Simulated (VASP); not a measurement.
# Si (Fd-3m) in VASP: G0W0 quasiparticle levels with LDA

Aim: the G0W0 quasiparticle levels of Si with LDA.

Program: VASP 6.6.1. These are calculated values, not measurements. Logs are shortened: lines on timing, memory, paths and dates and some standing lists are left out, and cuts for length are marked.

## 1. The cell of the first run

The structure is cubic, space group Fd-3m (No. 227). Conventional cell: a = 5.444 Å, b = 5.444 Å, c = 5.444 Å, α = 90.00°, β = 90.00°, γ = 90.00°. Si (site symmetry -43m) has 4 Si at 2.36 Å within 3.1 Å.

## 2. G0W0 quasiparticle levels, LDA

POSCAR reads:

```
Si
1.0
    0.0000000000      2.7221188962      2.7221188962
    2.7221188962      0.0000000000      2.7221188962
    2.7221188962      2.7221188962      0.0000000000
Si
2
Direct
    0.0000000000      0.0000000000      0.0000000000
    0.2500000000      0.2500000000      0.2500000000
```

INCAR.step1 reads:

```
ALGO = Normal ; EDIFF = 1E-8
ENCUT = 500 ; GGA = CA
ISMEAR = 0 ; LASPH = True
LCHARG = False ; LREAL = False
LWAVE = True ; NELM = 60
PREC = Accurate ; SIGMA = 0.01
```

INCAR.step2 reads:

```
ALGO = Exact ; EDIFF = 1E-8
ENCUT = 500 ; GGA = CA
ISMEAR = 0 ; ISTART = 1
LASPH = True ; LCHARG = False
LOPTICS = True ; LREAL = False
LWAVE = True ; NBANDS = 34
NELM = 1 ; PREC = Accurate
SIGMA = 0.01
```

INCAR.step3 reads:

```
ALGO = EVGW0 ; EDIFF = 1E-8
ENCUT = 500 ; ENCUTGW = 60.0
GGA = CA ; ISMEAR = 0
ISTART = 1 ; LASPH = True
LCHARG = False ; LREAL = False
LWAVE = False ; NBANDS = 34
NBANDSGW = 12 ; NELMGW = 1
NOMEGA = 48 ; PREC = Accurate
PRECFOCK = Fast ; SIGMA = 0.01
```

KPOINTS reads:

```
k-points
0
Gamma
  4 4 4
```

Potentials or basis: VASP PAW LDA potentials, release 64 (Si_GW).

Started as:

```bash
> cat potpaw_LDA.64/Si_GW/POTCAR > POTCAR
> cp INCAR.step1 INCAR
> mpirun -np 1 vasp_std > vasp.out
> cp INCAR.step2 INCAR
> mpirun -np 1 vasp_std > vasp.out
> cp INCAR.step3 INCAR
> mpirun -np 1 vasp_std > vasp.out
```

OUTCAR:

```text
EDIFF = 1E-8
   ENCUT = 500
   ENCUTGW = 60.0
   GGA = CA
   ISMEAR = 0
   ISTART = 1
   LASPH = True
   LREAL = False
   NELMGW = 1
   PREC = Accurate
   PRECFOCK = Fast

 ion  position               nearest neighbor table
   1  0.000  0.000  0.000-   2 2.36   2 2.36   2 2.36   2 2.36
   2  0.250  0.250  0.250-   1 2.36   1 2.36   1 2.36   1 2.36

  LATTYP: Found a face centered cubic cell.
 ALAT       =     5.4442377924

  Lattice vectors:

 A1 = (   0.0000000000,   2.7221188962,   2.7221188962)
 A2 = (   2.7221188962,   0.0000000000,   2.7221188962)
 A3 = (   2.7221188962,   2.7221188962,   0.0000000000)

Analysis of symmetry for initial positions (statically):
=====================================================================
 Subroutine PRICEL returns:
 Original cell was already a primitive cell.

 Routine SETGRP: Setting up the symmetry group for a
 face centered cubic supercell.

 Subroutine GETGRP returns: Found 48 space group operations
 (whereof 24 operations were pure point group operations)
 out of a pool of 48 trial point group operations.

The static configuration has the point symmetry T_d .
 The point group associated with its full space group is O_h .

Analysis of symmetry for dynamics (positions and initial velocities):
=====================================================================
 Subroutine PRICEL returns:
 Original cell was already a primitive cell.

 Routine SETGRP: Setting up the symmetry group for a
 face centered cubic supercell.

 Subroutine GETGRP returns: Found 48 space group operations
 (whereof 24 operations were pure point group operations)
 out of a pool of 48 trial point group operations.

The dynamic configuration has the point symmetry T_d .
 The point group associated with its full space group is O_h .

 Subroutine INISYM returns: Found 48 space group operations
 (whereof 24 operations are pure point group operations),
 and found     1 'primitive' translations

----------------------------------------------------------------------------------------

                                     Primitive cell

  volume of cell :      40.3414

  direct lattice vectors                    reciprocal lattice vectors
     0.000000000  2.722118896  2.722118896    -0.183680441  0.183680441  0.183680441
     2.722118896  0.000000000  2.722118896     0.183680441 -0.183680441  0.183680441
     2.722118896  2.722118896  0.000000000     0.183680441  0.183680441 -0.183680441

  length of vectors
     3.849657461  3.849657461  3.849657461     0.318143857  0.318143857  0.318143857

  position of ions in fractional coordinates (direct lattice)
     0.000000000  0.000000000  0.000000000
     0.250000000  0.250000000  0.250000000

  ion indices of the primitive-cell ions
   primitive index   ion index
                 1           1
                 2           2

----------------------------------------------------------------------------------------

 KPOINTS: k-points

Automatic generation of k-mesh.
 Grid dimensions read from file:
 generate k-points for:    4    4    4

 Generating k-lattice:

  Cartesian coordinates                     Fractional coordinates (reciprocal lattice)
    -0.045920110  0.045920110  0.045920110     0.250000000  0.000000000  0.000000000
     0.045920110 -0.045920110  0.045920110     0.000000000  0.250000000  0.000000000
     0.045920110  0.045920110 -0.045920110     0.000000000  0.000000000  0.250000000

  Length of vectors
     0.079535964  0.079535964  0.079535964

  Shift w.r.t. Gamma in fractional coordinates (k-lattice)
     0.000000000  0.000000000  0.000000000

 Subroutine IBZKPT returns following result:
 ===========================================

 Found      8 irreducible k-points:

 Following reciprocal coordinates:
            Coordinates               Weight
  0.000000  0.000000  0.000000      1.000000
  0.250000  0.000000  0.000000      8.000000
  0.500000  0.000000  0.000000      4.000000
  0.250000  0.250000  0.000000      6.000000
  0.500000  0.250000  0.000000     24.000000
 -0.250000  0.250000  0.000000     12.000000
  0.500000  0.500000  0.000000      3.000000
 -0.250000  0.500000  0.250000      6.000000
   k-points           NKPTS =      8   k-points in BZ     NKDIM =     64   number of bands    NBANDS=     34
   number of dos      NEDOS =    301   number of ions     NIONS =      2
   total plane-waves  NPLWV =  21952
   dimension x,y,z NGX =    28 NGY =   28 NGZ =   28
   dimension x,y,z NGXF=    56 NGYF=   56 NGZF=   56
   ions per type =               2
   NGX,Y,Z   is equivalent  to a cutoff of  12.09, 12.09, 12.09 a.u.
   NGXF,Y,Z  is equivalent  to a cutoff of  24.18, 24.18, 24.18 a.u.
 SYSTEM =  unknown system
   PREC   = accura    normal or accurate (medium, high low for compatibility)
   ISTART =      1    job   : 0-new  1-cont  2-samecut
   ICHARG =      0    charge: 1-file 2-atom 10-const
   ISPIN  =      1    spin polarized calculation?
   LNONCOLLINEAR =      F non collinear calculations
   LSORBIT =      F    spin-orbit coupling
   LASPH  =      T    aspherical Exc in radial PAW
   ENCUT  =  500.0 eV  36.75 Ry    6.06 a.u.   7.02  7.02  7.02*2*pi/ulx,y,z
   NELM   =     60;   NELMIN=  2; NELMDL=  0     # of ELM steps
   EDIFF  = 0.1E-07   stopping-criterion for ELM
   LREAL  =      F    real-space projection
   EDIFFG = 0.1E-06   stopping-criterion for IOM
   NSW    =      0    number of steps for IOM
   IBRION =     -1    ionic relax: 0-MD 1-quasi-New 2-CG
   NFREE  =      0    steps in history (QN), initial steepest desc. (CG)
   ISIF   =      0    stress and relaxation
   ISYM   =      3    0-nonsym 1-usesym 2-fastsym
   POTIM  = 0.5000    time-step for ionic-motion
   TEBEG  =    0.0;   TEEND  =   0.0 temperature during run
   PSTRESS=    0.0 pullay stress
   NELECT =       8.0000    total number of electrons
   NUPDOWN=      -1.0000    fix difference up-down
   EMIN   =  10.00;   EMAX   =-10.00  energy-range for DOS
   EFERMI =   0.00;   METHOD = LEGACY
   ISMEAR =     0;   SIGMA  =   0.01  broadening in eV -4-tet -1-fermi 0-gaus
   EFERMI_NEDOS =   21; number of points for ismear=-14 and -15
   IALGO  =     38    algorithm
   IMIX   =      4    mixing-type and parameters
     AMIX     =   0.40;   BMIX     =  1.00
     AMIX_MAG =   1.60;   BMIX_MAG =  1.00
  volume/ion in A,a.u.               =      20.17       136.12
  Fermi-wavevector in a.u.,A,eV,Ry     =   0.954672  1.804069 12.400344  0.911400
  Thomas-Fermi vector in A             =   2.083440
   LORBIT       =      0    0 simple, 1 ext, 2 COOP (PROOUT), +10 PAW based schemes
   GGA     = CA    functional components
   LHFCALC =     T    Hartree Fock is set to
   PRECFOCK=fast      Normal, Fast or Accurate (Low or Medium for compatibility)
   ENCUT4O =  -1.0   cutoff for four orbital integrals eV
   NKREDX  =     1    reduce k-point grid by
   NKREDY  =     1    reduce k-point grid by
   NKREDZ  =     1    reduce k-point grid by
   AEXX    =    1.0000 exact exchange contribution
   HFSCREEN=    0.0000 screening length (either q_TF or 0.3 A-1)
   HFSCREENC=   0.0000 screening length for correlation (either q_TF or 0.3 A-1)
   ENCUTFOCK=  -1.0 apply spherical cutoff to Coloumb kernel
   IVDW    =     0    specifies the selected vdW correction
   LEPSILON=     F    determine dielectric tensor
   LRPA    =     F    only Hartree local field effects (RPA)
   LRPAFORCE           =     F    calculate RPA forces
   ENCUTGW             =  60.0    cutoff for response function in eV
   ENCUTGWSOFT         =  48.0    soft cutoff for Coulomb kernel in GW response function in eV
   ENCUTLF             =  -1.0    cutoff for local field effects
   NELMGW              =     1    number of iterations in solving QP/BSE equation
   NELMHF              =     1    number of iterations in the inner HF iteration
   NKREDLFX            =     1    NKREDLFY  =   1   NKREDLFZ  =   1
 non-spin polarized calculation
 Gauss-broadening in eV      SIGMA  =   0.01
  energy-cutoff  :      500.00
  volume of cell :       40.34
 maximum number of plane-waves:      1036
  NGX = 16; NGY = 16; NGZ = 16
   NGX = 13   NGY = 13   NGZ = 13
 maximum number of plane-waves:        51
 NGX is ok and might be reduce to    10

 QP shifts <psi_nk| G(iteration)W_0 |psi_nk>: iteration 1
 for sc-GW calculations column KS-energies equals QP-energies in previous step
 and V_xc(KS)=  KS-energies - (<T + V_ion + V_H > + <T+V_H+V_ion>^1  + <V_x>^1)

 k-point   1 :       0.0000    0.0000    0.0000
  band No.  KS-energies  QP-energies   sigma(KS)   V_xc(KS)     V^pw_x(r,r')   Z            occupation Imag(sigma)

      1      -6.5316      -6.5748     -10.6502     -10.5863     -17.4462       0.6758       2.0000       1.2612
      2       5.3898       5.5460     -11.3478     -11.5532     -12.9646       0.7608       2.0000       0.0730
      3       5.3898       5.5460     -11.3478     -11.5532     -12.9646       0.7608       2.0000       0.0730
      4       5.3898       5.5460     -11.3478     -11.5532     -12.9646       0.7608       2.0000       0.0730
      5       7.8922       8.5590      -9.4087     -10.2956      -5.5676       0.7518       0.0000      -0.0935
      6       7.8922       8.5590      -9.4087     -10.2956      -5.5676       0.7518       0.0000      -0.0935
      7       7.8922       8.5590      -9.4087     -10.2956      -5.5676       0.7518       0.0000      -0.0935
      8       8.5074       9.4350     -10.1326     -11.3633      -5.9225       0.7537       0.0000      -0.1135
      9      13.0016      13.4123      -7.6616      -8.1942      -2.6283       0.7712       0.0000      -0.3138
     10      13.0992      13.8935      -9.0737     -10.1420      -4.1588       0.7436       0.0000      -0.2593
     11      13.0992      13.8935      -9.0737     -10.1420      -4.1588       0.7436       0.0000      -0.2593
     12      16.4346      16.9392      -7.9619      -8.6271      -2.2387       0.7586       0.0000      -0.5766

 k-point   2 :       0.2500    0.0000    0.0000
  band No.  KS-energies  QP-energies   sigma(KS)   V_xc(KS)     V^pw_x(r,r')   Z            occupation Imag(sigma)
[... 97 lines left out ...]
      1      -2.2444      -2.2213     -11.0970     -11.1301     -16.0448       0.6978       2.0000       0.5801
      2      -2.2444      -2.2213     -11.0970     -11.1301     -16.0448       0.6978       2.0000       0.5801
      3       1.5215       1.4526     -10.2656     -10.1717     -12.8465       0.7333       2.0000       0.1603
      4       1.5215       1.4526     -10.2656     -10.1717     -12.8465       0.7333       2.0000       0.1603
      5       9.5529      10.1524      -9.0290      -9.8193      -4.8878       0.7585       0.0000      -0.1458
      6       9.5529      10.1524      -9.0290      -9.8193      -4.8878       0.7585       0.0000      -0.1458
      7      10.2711      11.0126      -9.3649     -10.3578      -4.6916       0.7468       0.0000      -0.1902
      8      10.2711      11.0126      -9.3649     -10.3578      -4.6916       0.7468       0.0000      -0.1902
      9      15.8160      16.6876      -9.7769     -10.9627      -3.8737       0.7351       0.0000      -0.6078
     10      15.8160      16.6876      -9.7769     -10.9627      -3.8737       0.7351       0.0000      -0.6078
     11      18.2493      19.1424      -9.4723     -10.6779      -3.3767       0.7407       0.0000      -0.8091
     12      18.2493      19.1424      -9.4723     -10.6779      -3.3767       0.7407       0.0000      -0.8091
```

Run time: 68 s. Hardware: 1 thread of Intel Xeon 8259CL, shared host; peak memory 0.34 GiB.

Results:

```
Band gap on the k mesh, mean-field level : 0.59 eV, indirect (least direct gap 2.50 eV)
Quasiparticle gap                        : 0.93 eV
Least direct quasiparticle gap           : 3.01 eV
```

Mean-field levels at points of the mesh, in eV from the valence-band top:
| k point | band 1 | band 2 | band 3 | band 4 | band 5 | band 6 | band 7 | band 8 |
| --- | --- | --- | --- | --- | --- | --- | --- | --- |
| (0.00, 0.00, 0.00) | -11.92 | 0.00 | 0.00 | 0.00 | 2.50 | 2.50 | 2.50 | 3.12 |
| (0.50, 0.00, 0.00) | -9.60 | -6.97 | -1.19 | -1.19 | 1.39 | 3.27 | 3.27 | 7.47 |
| (0.50, 0.50, 0.00) | -7.80 | -7.80 | -2.85 | -2.85 | 0.59 | 0.59 | 9.90 | 9.90 |

Caveat: the k points lie up to 0.50 Å⁻¹ apart; screening cutoff and mesh are small and nothing is extrapolated, so the quasiparticle values aren't converged.

A closer look at the VASP input:

There is a warning in the output of the VASP run above:

```
Automatic setting of frequency mesh for GW failed. Frequency mesh
properly not suitable for determining QP energies. Consider
increasing number of kpoints.
```

The frequency grid, with NOMEGA = 48 and OMEGAMAX left to VASP, is too coarse for a Kohn–Sham gap of 0.59 eV. The warning speaks of k-points, but it appears when OMEGAMAX/NOMEGA is more than about half the Kohn–Sham gap, and a denser frequency grid ends it on the same k mesh.

So the calculation was run again with these lines in the INCAR, all else as before:

```
NOMEGA = 112
OMEGAMAX = 30
```

The warning no longer appears. A third run, with NOMEGA = 208, tests whether that is enough.

|  | first run | second run | third run |
| --- | --- | --- | --- |
| quasiparticle gap (eV) | 0.93 | 0.93 | 0.92 |
| least direct quasiparticle gap (eV) | 3.01 | 3.01 | 3.00 |

Here the coarse grid did little harm: the three values of the gap lie within 0.01 eV, and those of the direct gap within 0.01 eV. That could only be known by checking. The k mesh, the bands and the response cutoff are unchanged, so this says nothing about their convergence.

All runs used VASP 6.6.1, the later ones in a build with local bug fixes that don't change this comparison. The second took 39 s on one core of an Intel Xeon Platinum 8259CL, on a shared host.
